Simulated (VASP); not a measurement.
# Mg (Fd-3m) in VASP: notebook

The runs below take Mg through relaxation of cell and atoms, with PBEsol.

Program: VASP 6.6.1. These are calculated values, not measurements. Logs are shortened: lines on timing, memory, paths and dates and some standing lists are left out, and cuts for length are marked.

### Step 1. The cell of the first run

It takes space group Fd-3m (No. 227, cubic). The conventional cell has a = 5.894 Å, b = 5.894 Å, c = 5.894 Å, α = 90.00°, β = 90.00°, γ = 90.00°. Mg (site symmetry -43m) has 4 Mg at 2.55 Å within 3.4 Å.

This isn't the form of Mg at room conditions, which is hcp.

### Step 2. Relaxation of cell and atoms, PBEsol

INCAR

```
PREC = Accurate
ENCUT = 600
EDIFF = 1E-7
ISMEAR = 0
SIGMA = 0.1
LREAL = F
LASPH = T
NELM = 120
ALGO = Normal
ISIF = 3
LWAVE = F
LCHARG = F
GGA = PS
IBRION = 2
NSW = 90
EDIFFG = -0.04
GGA_COMPAT = F
NELMIN = 4
```

KPOINTS

```
regular mesh
0
Gamma
  6 6 6
```

POSCAR

```
Mg
1.0
    0.0000000000      2.9468562911      2.9468562911
    2.9468562911      0.0000000000      2.9468562911
    2.9468562911      2.9468562911      0.0000000000
Mg
2
Direct
    0.5000000000      0.5000000000      0.5000000000
    0.7500000000      0.7500000000      0.7500000000
```

Potentials or basis: VASP PAW PBE potentials, release 64 (Mg_sv).

Run with:

```bash
> cat potpaw_PBE.64/Mg_sv/POTCAR > POTCAR
> mpirun -np 1 vasp_std > vasp.out
```

OUTCAR:

```text
PREC = Accurate
   ENCUT = 600
   EDIFF = 1E-7
   ISMEAR = 0
   LREAL = F
   LASPH = T
   NELM = 120
   ISIF = 3
   GGA = PS
   IBRION = 2
   NSW = 90
   EDIFFG = -0.04
   NELMIN = 4

 ion  position               nearest neighbor table
   1  0.500  0.500  0.500-
   2  0.750  0.750  0.750-

  LATTYP: Found a face centered cubic cell.
 ALAT       =     5.8937125822

  Lattice vectors:

 A1 = (   0.0000000000,   2.9468562911,   2.9468562911)
 A2 = (   2.9468562911,   0.0000000000,   2.9468562911)
 A3 = (   2.9468562911,   2.9468562911,   0.0000000000)

Analysis of symmetry for initial positions (statically):
=====================================================================
 Subroutine PRICEL returns:
 Original cell was already a primitive cell.

 Routine SETGRP: Setting up the symmetry group for a
 face centered cubic supercell.

 Subroutine GETGRP returns: Found 48 space group operations
 (whereof 24 operations were pure point group operations)
 out of a pool of 48 trial point group operations.

The static configuration has the point symmetry T_d .
 The point group associated with its full space group is O_h .

Analysis of symmetry for dynamics (positions and initial velocities):
=====================================================================
 Subroutine PRICEL returns:
 Original cell was already a primitive cell.

 Routine SETGRP: Setting up the symmetry group for a
 face centered cubic supercell.

 Subroutine GETGRP returns: Found 48 space group operations
 (whereof 24 operations were pure point group operations)
 out of a pool of 48 trial point group operations.

The dynamic configuration has the point symmetry T_d .
 The point group associated with its full space group is O_h .

 Subroutine INISYM returns: Found 48 space group operations
 (whereof 24 operations are pure point group operations),
 and found     1 'primitive' translations

----------------------------------------------------------------------------------------

                                     Primitive cell

  volume of cell :      51.1808

  direct lattice vectors                    reciprocal lattice vectors
     0.000000000  2.946856291  2.946856291    -0.169672339  0.169672339  0.169672339
     2.946856291  0.000000000  2.946856291     0.169672339 -0.169672339  0.169672339
     2.946856291  2.946856291  0.000000000     0.169672339  0.169672339 -0.169672339

  length of vectors
     4.167484133  4.167484133  4.167484133     0.293881112  0.293881112  0.293881112

  position of ions in fractional coordinates (direct lattice)
     0.500000000  0.500000000  0.500000000
     0.750000000  0.750000000  0.750000000

  ion indices of the primitive-cell ions
   primitive index   ion index
                 1           1
                 2           2

----------------------------------------------------------------------------------------

 KPOINTS: regular mesh

Automatic generation of k-mesh.
 Grid dimensions read from file:
 generate k-points for:    6    6    6

 Generating k-lattice:

  Cartesian coordinates                     Fractional coordinates (reciprocal lattice)
    -0.028278723  0.028278723  0.028278723     0.166666667  0.000000000  0.000000000
     0.028278723 -0.028278723  0.028278723     0.000000000  0.166666667  0.000000000
     0.028278723  0.028278723 -0.028278723     0.000000000  0.000000000  0.166666667

  Length of vectors
     0.048980185  0.048980185  0.048980185

  Shift w.r.t. Gamma in fractional coordinates (k-lattice)
     0.000000000  0.000000000  0.000000000

 Subroutine IBZKPT returns following result:
 ===========================================

 Found     16 irreducible k-points:

 Following reciprocal coordinates:
            Coordinates               Weight
  0.000000  0.000000  0.000000      1.000000
  0.166667  0.000000  0.000000      8.000000
  0.333333  0.000000  0.000000      8.000000
  0.500000  0.000000  0.000000      4.000000
  0.166667  0.166667  0.000000      6.000000
  0.333333  0.166667  0.000000     24.000000
[... 8 lines left out ...]
 -0.333333  0.333333  0.166667     24.000000
 -0.333333  0.500000  0.166667     12.000000
   k-points           NKPTS =     16   k-points in BZ     NKDIM =     16   number of bands    NBANDS=     14
   number of dos      NEDOS =    301   number of ions     NIONS =      2
   total plane-waves  NPLWV =  46656
   dimension x,y,z NGX =    36 NGY =   36 NGZ =   36
   dimension x,y,z NGXF=    72 NGYF=   72 NGZF=   72
   ions per type =               2
   NGX,Y,Z   is equivalent  to a cutoff of  14.36, 14.36, 14.36 a.u.
   NGXF,Y,Z  is equivalent  to a cutoff of  28.72, 28.72, 28.72 a.u.
 SYSTEM =  unknown system
   PREC   = accura    normal or accurate (medium, high low for compatibility)
   ISTART =      0    job   : 0-new  1-cont  2-samecut
   ICHARG =      2    charge: 1-file 2-atom 10-const
   ISPIN  =      1    spin polarized calculation?
   LNONCOLLINEAR =      F non collinear calculations
   LSORBIT =      F    spin-orbit coupling
   LASPH  =      T    aspherical Exc in radial PAW
   ENCUT  =  600.0 eV  44.10 Ry    6.64 a.u.   8.32  8.32  8.32*2*pi/ulx,y,z
   NELM   =    120;   NELMIN=  4; NELMDL= -5     # of ELM steps
   EDIFF  = 0.1E-06   stopping-criterion for ELM
   LREAL  =      F    real-space projection
   EDIFFG = -.4E-01   stopping-criterion for IOM
   NSW    =     90    number of steps for IOM
   IBRION =      2    ionic relax: 0-MD 1-quasi-New 2-CG
   NFREE  =      1    steps in history (QN), initial steepest desc. (CG)
   ISIF   =      3    stress and relaxation
   ISYM   =      2    0-nonsym 1-usesym 2-fastsym
   POTIM  = 0.5000    time-step for ionic-motion
   TEBEG  =    0.0;   TEEND  =   0.0 temperature during run
   PSTRESS=    0.0 pullay stress
   NELECT =      20.0000    total number of electrons
   NUPDOWN=      -1.0000    fix difference up-down
   EMIN   =  10.00;   EMAX   =-10.00  energy-range for DOS
   EFERMI =   0.00;   METHOD = LEGACY
   ISMEAR =     0;   SIGMA  =   0.10  broadening in eV -4-tet -1-fermi 0-gaus
   EFERMI_NEDOS =   21; number of points for ismear=-14 and -15
   IALGO  =     38    algorithm
   IMIX   =      4    mixing-type and parameters
     AMIX     =   0.40;   BMIX     =  1.00
     AMIX_MAG =   1.60;   BMIX_MAG =  1.00
  volume/ion in A,a.u.               =      25.59       172.69
  Fermi-wavevector in a.u.,A,eV,Ry     =   1.196876  2.261768 19.490516  1.432512
  Thomas-Fermi vector in A             =   2.332805
   LORBIT       =      0    0 simple, 1 ext, 2 COOP (PROOUT), +10 PAW based schemes
   GGA     = PS    functional components
   LHFCALC =     F    Hartree Fock is set to
   AEXX    =    0.0000 exact exchange contribution
   IVDW    =     0    specifies the selected vdW correction
   LEPSILON=     F    determine dielectric tensor
   LRPA    =     F    only Hartree local field effects (RPA)
 conjugate gradient relaxation of ions
 non-spin polarized calculation
 Gauss-broadening in eV      SIGMA  =   0.10
  energy-cutoff  :      600.00
  volume of cell :       51.18
 maximum number of plane-waves:      1724
 NGX is ok and might be reduce to    36
   NGX = 17   NGY = 17   NGZ = 17

--------------------------------------- Ionic step        1  -------------------------------------------

 number of electron      20.0000001 magnetization

 Free energy of the ion-electron system (eV)
  ---------------------------------------------------
  ext. energy  EPLUGINS =         0.00000000
  ---------------------------------------------------
  free energy    TOTEN  =        -1.08691195 eV

  energy without entropy =       -1.07920536  energy(sigma->0) =       -1.08305865

------------------------ aborting loop because EDIFF is reached ----------------------------------------

  FORCE on cell =-STRESS in cart. coord.  units (eV):
  Direction    XX          YY          ZZ          XY          YZ          ZX
  --------------------------------------------------------------------------------------
  -------------------------------------------------------------------------------------
  Total        3.4951047      3.4951047      3.4951047      0.0000000     -0.0000000     -0.0000000
  in kB      109.4117357    109.4117357    109.4117357      0.0000000     -0.0000000     -0.0000000
  external PRESSURE =     109.4117357 kB  Pullay stress =       0.0000000 kB

 VOLUME and BASIS-vectors are now :
 -----------------------------------------------------------------------------
  energy-cutoff  :      600.00
  volume of cell :       51.18
      direct lattice vectors                 reciprocal lattice vectors
     0.000000000  2.946856291  2.946856291    -0.169672339  0.169672339  0.169672339
     2.946856291  0.000000000  2.946856291     0.169672339 -0.169672339  0.169672339
     2.946856291  2.946856291  0.000000000     0.169672339  0.169672339 -0.169672339

 POSITION                                       TOTAL-FORCE (eV/Angst)
 -----------------------------------------------------------------------------------
      2.94686      2.94686      2.94686        -0.000000     -0.000000     -0.000000
      4.42028      4.42028      4.42028         0.000000      0.000000      0.000000
 -----------------------------------------------------------------------------------
    total drift:                                0.000000      0.000000      0.000000

  FREE ENERGIE OF THE ION-ELECTRON SYSTEM (eV)
  ---------------------------------------------------
  free  energy   TOTEN  =        -1.0869119475 eV
[... 53 lines left out ...]
 VOLUME and BASIS-vectors are now :
 -----------------------------------------------------------------------------
  energy-cutoff  :      600.00
  volume of cell :       67.93
      direct lattice vectors                 reciprocal lattice vectors
     0.000000000  3.238472431  3.238472431    -0.154393780  0.154393780  0.154393780
     3.238472431  0.000000000  3.238472431     0.154393780 -0.154393780  0.154393780
     3.238472431  3.238472431 -0.000000000     0.154393780  0.154393780 -0.154393780

 POSITION                                       TOTAL-FORCE (eV/Angst)
 -----------------------------------------------------------------------------------
      3.23847      3.23847      3.23847        -0.000000     -0.000000     -0.000000
      4.85771      4.85771      4.85771         0.000000      0.000000      0.000000
 -----------------------------------------------------------------------------------
    total drift:                                0.000000      0.000000      0.000000

  FREE ENERGIE OF THE ION-ELECTRON SYSTEM (eV)
  ---------------------------------------------------
  free  energy   TOTEN  =        -1.6185868186 eV

  energy  without entropy=       -1.6015684055  energy(sigma->0) =       -1.61007761

--------------------------------------- Ionic step        4  -------------------------------------------

 number of electron      20.0000041 magnetization

 Free energy of the ion-electron system (eV)
  ---------------------------------------------------
  ext. energy  EPLUGINS =         0.00000000
  ---------------------------------------------------
  free energy    TOTEN  =        -1.61946726 eV

  energy without entropy =       -1.60244960  energy(sigma->0) =       -1.61095843

 E-fermi :   0.5538     XC(G=0):  -7.4280

 val. band max:        0.5243517238   @ k =  -0.3333   0.5000   0.1667
 cond. band min:       0.5766300218   @ k =   0.5000   0.3333   0.0000
 fundamental gap:      0.0522782979
 Fermi energy:         0.5537800701

 k-point     1 :       0.0000    0.0000    0.0000
  band No.  band energies     occupation
      1     -75.4411      2.00000
      2     -75.4257      2.00000
      3     -42.4245      2.00000
      4     -42.4245      2.00000
      5     -42.4245      2.00000
      6     -42.3884      2.00000
      7     -42.3884      2.00000
      8     -42.3884      2.00000
      9      -4.9551      2.00000
     10       4.1667      0.00000
     11       4.1667      0.00000
     12       4.1667      0.00000
     13       5.1844      0.00000
     14       5.1844      0.00000

 k-point     2 :       0.1667    0.0000    0.0000
  band No.  band energies     occupation
      1     -75.4413      2.00000
      2     -75.4328      2.00000
      3     -42.4263      2.00000
      4     -42.4263      2.00000
      5     -42.4253      2.00000
      6     -42.3893      2.00000
      7     -42.3876      2.00000
      8     -42.3876      2.00000
      9      -4.6675      2.00000
     10       2.1602      0.00000
     11       3.7099      0.00000
     12       3.7099      0.00000
     13       5.4519      0.00000
     14       5.7909      0.00000
[... 249 lines left out ...]
 VOLUME and BASIS-vectors are now :
 -----------------------------------------------------------------------------
  energy-cutoff  :      600.00
  volume of cell :       67.25
      direct lattice vectors                 reciprocal lattice vectors
     0.000000000  3.227646043  3.227646043    -0.154911658  0.154911658  0.154911658
     3.227646043  0.000000000  3.227646043     0.154911658 -0.154911658  0.154911658
     3.227646043  3.227646043 -0.000000000     0.154911658  0.154911658 -0.154911658

 POSITION                                       TOTAL-FORCE (eV/Angst)
 -----------------------------------------------------------------------------------
      3.22765      3.22765      3.22765         0.000000      0.000000      0.000000
      4.84147      4.84147      4.84147        -0.000000     -0.000000     -0.000000
 -----------------------------------------------------------------------------------
    total drift:                                0.000000      0.000000      0.000000

  FREE ENERGIE OF THE ION-ELECTRON SYSTEM (eV)
  ---------------------------------------------------
  free  energy   TOTEN  =        -1.6194672643 eV

  energy  without entropy=       -1.6024496014  energy(sigma->0) =       -1.61095843

 reached required accuracy - stopping structural energy minimisation
```

It took 49 s on 1 thread of AMD EPYC 7R13 (Zen 3), shared host; peak memory 0.17 GiB.

Results:

```
Free energy                           : -1.6195 eV
Relaxed volume                        : 33.62 Å³/atom
Relaxed cell                          : a = 4.565 Å, b = 4.565 Å, c = 4.565 Å, α = 60.00°, β = 60.00°, γ = 60.00°
Space group after relaxing (to 0.1 Å) : Fd-3m (No. 227)
Energy gained by relaxing             : 266.3 meV/atom
Ionic steps                           : 4
Pressure after relaxing               : 0.0 GPa
Band gap on the k mesh                : zero (bands 10 and 11 overlap by 4.34 eV)
```

Step by step:
```tsv
step	energy change (eV)	largest force (eV/Å)	pressure (GPa)	volume (Å³)
1	0.0000	0.0000	10.94	51.18
2	-0.5237	0.0000	1.38	65.25
3	-0.5317	0.0000	-0.44	67.93
4	-0.5326	0.0000	0.02	67.25
```

Final structure:
```yaml
crystal:
  lattice:
    - [0.00000, 3.22765, 3.22765]
    - [3.22765, 0.00000, 3.22765]
    - [3.22765, 3.22765, 0.00000]
  atoms:
    - { symbol: Mg, position: [0.50000, 0.50000, 0.50000] }
    - { symbol: Mg, position: [0.75000, 0.75000, 0.75000] }
```

Levels at points of the mesh, in eV from the Fermi level:
```csv
k point,band 8,band 9,band 10,band 11,band 12,band 13
"(0.00, 0.00, 0.00)",-42.94,-5.51,3.61,3.61,3.61,4.63
"(0.50, 0.00, 0.00)",-42.94,-3.42,-2.25,2.66,2.66,4.56
"(0.50, 0.50, 0.00)",-42.94,-2.16,-2.16,1.04,1.04,2.50
```

Caveat: the cutoff is under 1.25 times the usual one of these potentials, so pressure, stress and relaxed cells hold a basis-set (Pulay) error; the volume moved by over 15 % at a fixed basis, so the end points are rough; the PAW data sets were made with another functional, which shifts forces and pressure a little.

### Step 3. Relaxation of cell and atoms, PBEsol

Changes to INCAR since step 2:

```diff
@@ -1,3 +1,3 @@
 PREC = Accurate
-ENCUT = 600
+ENCUT = 750
 EDIFF = 1E-7
```

KPOINTS is that of step 2.

POSCAR is that of step 2.

Potentials or basis: VASP PAW PBE potentials, release 64 (Mg_sv).

Run with:

```bash
> cat potpaw_PBE.64/Mg_sv/POTCAR > POTCAR
> mpirun -np 1 vasp_std > vasp.out
```

It took 3.5 min on 1 thread of Intel Xeon Platinum 8259CL at 2.50GHz (Skylake/Cascade Lake), shared host; peak memory 0.23 GiB.

The run converged. Its results:

| Property | Result |
| --- | --- |
| Free energy | -1.6958 eV |
| Relaxed volume | 38.90 Å³/atom |
| Relaxed cell | a = 4.792 Å, b = 4.792 Å, c = 4.792 Å, α = 60.00°, β = 60.00°, γ = 60.00° |
| Space group after relaxing (to 0.1 Å) | Fd-3m (No. 227) |
| Energy gained by relaxing | 307.9 meV/atom |
| Ionic steps | 6 |
| Pressure after relaxing | 0.0 GPa |
| Band gap on the k mesh | zero (bands 10 and 11 overlap by 3.80 eV) |

The path:
```csv
step,energy change (eV),largest force (eV/Å),pressure (GPa),volume (Å³)
1,0.0000,0.0000,10.57,51.18
2,-0.5136,0.0000,2.88,64.73
3,-0.6024,0.0000,0.87,72.73
4,-0.5280,0.0000,-2.33,90.66
5,-0.6151,0.0000,0.20,76.63
6,-0.6159,0.0000,0.01,77.80
```

Final structure:
```
Mg
1.0
     0.00000    3.38837    3.38837
     3.38837    0.00000    3.38837
     3.38837    3.38837    0.00000
Mg
2
Direct
  0.50000 0.50000 0.50000
  0.75000 0.75000 0.75000
```

Levels at points of the mesh, in eV from the Fermi level:
```tsv
k point	band 7	band 8	band 9	band 10	band 11	band 12	band 13	band 14
(0.00, 0.00, 0.00)	-43.05	-43.05	-5.10	3.21	3.21	3.21	4.25	4.25
(0.50, 0.00, 0.00)	-43.05	-43.05	-3.29	-2.04	2.32	2.32	3.91	4.32
(0.50, 0.50, 0.00)	-43.05	-43.05	-2.11	-2.11	0.92	0.92	2.36	2.36
```

Caveat: the volume moved by over 15 % at a fixed basis, so the end points are rough; the PAW data sets were made with another functional, which shifts forces and pressure a little.

The «fundamental gap» in VASP's log is the distance between the sampled levels on either side of the Fermi energy, which even a metal has on a finite mesh.

Refining the calculation:

There is a fault in the input of one of the VASP runs behind these results (Mg, PBEsol, 6×6×6 mesh, Mg_sv). ENCUT = 600 eV leaves little margin over the default cutoff (ENMAX) of the Mg_sv potential. An incomplete basis shows most in the stress, where it acts as a false pressure (Pulay stress), and so also in a relaxed cell. The usual choice for stresses is about 1.3 times the largest ENMAX.

The run was repeated with this line in the INCAR, all else as before:

```
ENCUT = 650
```

|  | first run | second run |
| --- | --- | --- |
| relaxed volume per atom (Å³) | 33.62 | 35.88 |
| relaxed length of the first cell vector (Å) | 4.565 | 4.664 |

With the change the relaxed volume per atom grows by 2.26 Å³ (6.7 %). As far as this setting goes, the second run's values are the better ones. But the second run ends far from its input cell, whose plane waves it kept, so it should be relaxed again from there. The other settings and the input cell are as before, and weren't tested.

Both runs used VASP 6.6.1, the later one in a build with local bug fixes that don't change this comparison. The second took 39 s on one core of an Intel Xeon 6975P-C, on a shared host.
